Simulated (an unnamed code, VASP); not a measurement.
Two plane-wave programs on Ir

File INCAR:

```
SYSTEM = Ir
ALGO = Normal ; EDIFF = 1E-7
EDIFFG = -0.01 ; ENCUT = 600
GGA = RP ; IBRION = 2
ISIF = 3 ; ISMEAR = -1
LASPH = .True. ; LCHARG = .False.
LREAL = .False. ; LWAVE = .False.
NELM = 60 ; NSW = 80
PREC = Accurate ; SIGMA = 0.1
```

Contents of KPOINTS:

```
k-points
0
Gamma
  13 13 4
  0 0 0
```

The input POSCAR:

```
Ir
1.0
    2.7148619862      0.0000000000      0.0000000000
   -1.3574309931      2.3511394478      0.0000000000
    0.0000000000      0.0000000000      8.8667392469
Ir
4
Direct
    0.0000000000      0.0000000000      0.0000000000
    0.0000000000      0.0000000000      0.5000000000
    0.3333333333      0.6666666667      0.2500000000
    0.6666666667      0.3333333333      0.7500000000
```

Input for the unnamed code:

```yaml
crystal:
  lattice:
    - [2.7148619862, 0.0, 0.0]
    - [-1.3574309931, 2.3511394478, 0.0]
    - [0.0, 0.0, 8.8667392469]
  atoms:
    - { symbol: Ir, position: [0.0, 0.0, 0.0] }
    - { symbol: Ir, position: [0.0, 0.0, 0.5] }
    - { symbol: Ir, position: [0.3333333333, 0.6666666667, 0.25] }
    - { symbol: Ir, position: [0.6666666667, 0.3333333333, 0.75] }
hamiltonian:
  xc: rpbe
  pseudopotentials:
    kind: paw
    paw:
      Ir: "pseudopotentials/Ir.paw"
basis:
  ecutwfc: 420
  fft_grid_basis: typed
kpoints:
  mp_grid: { grid: [13, 13, 4], shift: [0, 0, 0] }
magnetization:
  spin_polarized: false
scf:
  occupations: { method: fermi_dirac, width: 0.1 }
relax:
  max_steps: 60
  f_tol: 0.01
  cell: {}
```

Alike in both runs: task relaxation of cell and atoms; functional RPBE; k mesh 13 × 13 × 4; occupations fermi-dirac, width 0.1 eV; no spin polarisation.

|  | VASP | unnamed code |
| --- | --- | --- |
| version | VASP 6.6.1 | unnamed code |
| potentials or method | VASP PAW PBE potentials, release 64 (Ir), cutoff 600 eV | plane waves (420 eV) with PAW, scalar-relativistic |
| valence electrons in the cell | 36 | 68 |

```csv
,VASP,unnamed code,unnamed code less VASP
relaxed volume (Å³/atom),14.74,14.72,-0.022
relaxed cell length with the largest relative difference (Å),2.752,2.751,-0.0014
```

VASP's potentials were made for PBE, not for RPBE. VASP's potentials hold 36 valence electrons a cell and the unnamed code's 68, so a difference there can come from the potentials and not from the codes.

Neither program's run includes spin-orbit coupling. Noted on VASP's run: too few bands were computed for a metal, which may touch its energy and stress.

Follow-up:

The output of the VASP run above holds a warning:

```
Your highest band is occupied at some k-points! Unless you are
performing a calculation for an insulator or semiconductor, without
unoccupied bands, you have included TOO FEW BANDS!! Please increase
the parameter NBANDS in file INCAR to ensure that the highest band
is unoccupied at all k-points. It is always recommended to include
a few unoccupied bands to accelerate the convergence of
molecular-dynamics runs (even for insulators or semiconductors),
since the presence of unoccupied bands improves wavefunction
prediction and helps to suppress 'band-crossings'.
```

With 22 bands the highest one wasn't always empty. A run without an empty band can't tell whether further states should be occupied, and if they should, its results are off.

So the calculation was run again with this line in the INCAR, and nothing else changed:

```
NBANDS = 31
```

The warning no longer appears.

|  | first run | second run |
| --- | --- | --- |
| relaxed volume per atom (Å³) | 14.74 | 14.74 |
| relaxed length of the first cell vector (Å) | 2.752 | 2.752 |

Here the values hardly move, which could only be known by checking.

Both runs used VASP 6.6.1, the later one in a build with local bug fixes.
